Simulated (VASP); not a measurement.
Crystal: Si3C.

```
CELL_PARAMETERS angstrom
0.00000 -2.48723 -2.48723
-2.48723 0.00000 -2.48723
2.48723 2.48723 -4.97446
ATOMIC_POSITIONS crystal
C 0.87500 0.87500 0.37500
Si 0.37500 0.37500 0.87500
Si 0.75000 0.75000 0.75000
Si 0.25000 0.25000 0.25000
```

The cell comes from a database or a generator and needn't be the stable form of this composition.

```yaml
Program: VASP 6.6.1
Task: relaxation of cell and atoms
Functional: PBEsol
Potentials_or_basis: VASP PAW PBE potentials, recommended
Cutoff: 200 eV
k_mesh: 8 × 8 × 8
Occupations: gaussian, width 0.02 eV
Spin: no spin polarisation
```

At the start: pressure -5.4 GPa; volume 15.39 Å³/atom.

**Question.** Where does the relaxation end?

**Answer.** After 17 steps the energy has fallen by 368.7 meV/atom and the volume is 13.47 Å³/atom (-12.4 %); space group R3m (No. 160).

The path:
```tsv
step	energy change (eV)	largest force (eV/Å)	pressure (GPa)	volume (Å³)
1	0.0000	4.7065	-5.39	61.55
2	-1.1839	1.6880	-2.03	57.05
3	-1.1887	1.7941	-1.53	56.77
4	-1.3695	0.7058	-0.48	55.09
5	-1.3699	1.8162	0.45	54.32
6	-1.3795	1.1737	-0.12	54.74
7	-1.4630	0.4202	-0.16	53.84
8	-1.4630	0.4206	-0.16	53.83
9	-1.4714	0.2564	0.26	53.80
10	-1.4726	0.1825	0.50	53.78
11	-1.4744	0.0484	-0.09	53.96
12	-1.4744	0.0385	-0.13	53.98
13	-1.4746	0.0243	-0.10	53.95
14	-1.4747	0.0286	-0.08	53.94
15	-1.4747	0.0123	0.00	53.91
16	-1.4747	0.0135	0.01	53.90
17	-1.4747	0.0028	0.01	53.89
```

Final structure:
```
CELL_PARAMETERS angstrom
0.00000 -2.30398 -2.30398
-2.30398 0.00000 -2.30398
2.61627 2.61627 -4.92025
ATOMIC_POSITIONS crystal
C 0.87545 0.87545 0.37366
Si 0.36811 0.36811 0.89568
Si 0.76827 0.76827 0.69519
Si 0.23818 0.23818 0.28547
```

Caveat: the PAW data sets were made with another functional, which shifts forces and pressure a little.

Cost: the PBEsol cell relaxation behind this (4 atoms in its input) took 55 s of wall time on one MPI rank of Intel Xeon Platinum 8375C (Ice Lake). Command: `mpirun -np 1 vasp_std > vasp.out`. The host was shared, so the time is rough.

Follow-up:

A setting needs another look in the VASP run above. ENCUT = 200 eV lies below the default cutoff (ENMAX) of the C potential. An incomplete basis shows most in the stress, where it acts as a false pressure (Pulay stress), and so also in a relaxed cell. The usual choice for stresses is about 1.3 times the largest ENMAX.

The run was repeated with this line in the INCAR, all else as before:

```
ENCUT = 520
```

|  | first run | second run |
| --- | --- | --- |
| relaxed volume per atom (Å³) | 13.47 | 14.32 |
| relaxed length of the first cell vector (Å) | 3.258 | 3.332 |
| relaxed length of the third cell vector (Å) | 6.156 | 6.262 |

With the change the relaxed volume per atom grows by 0.85 Å³ (6.3 %). As far as this setting goes, the second run's values are the better ones. But the second run ends far from its input cell, whose plane waves it kept, so it should be relaxed again from there. The other settings and the input cell are as before, and weren't tested.

Both runs used VASP 6.6.1, the later one in a build with local bug fixes that don't change this comparison. The second took 208 s on one core of an Intel Xeon 6975P-C, on a shared host.
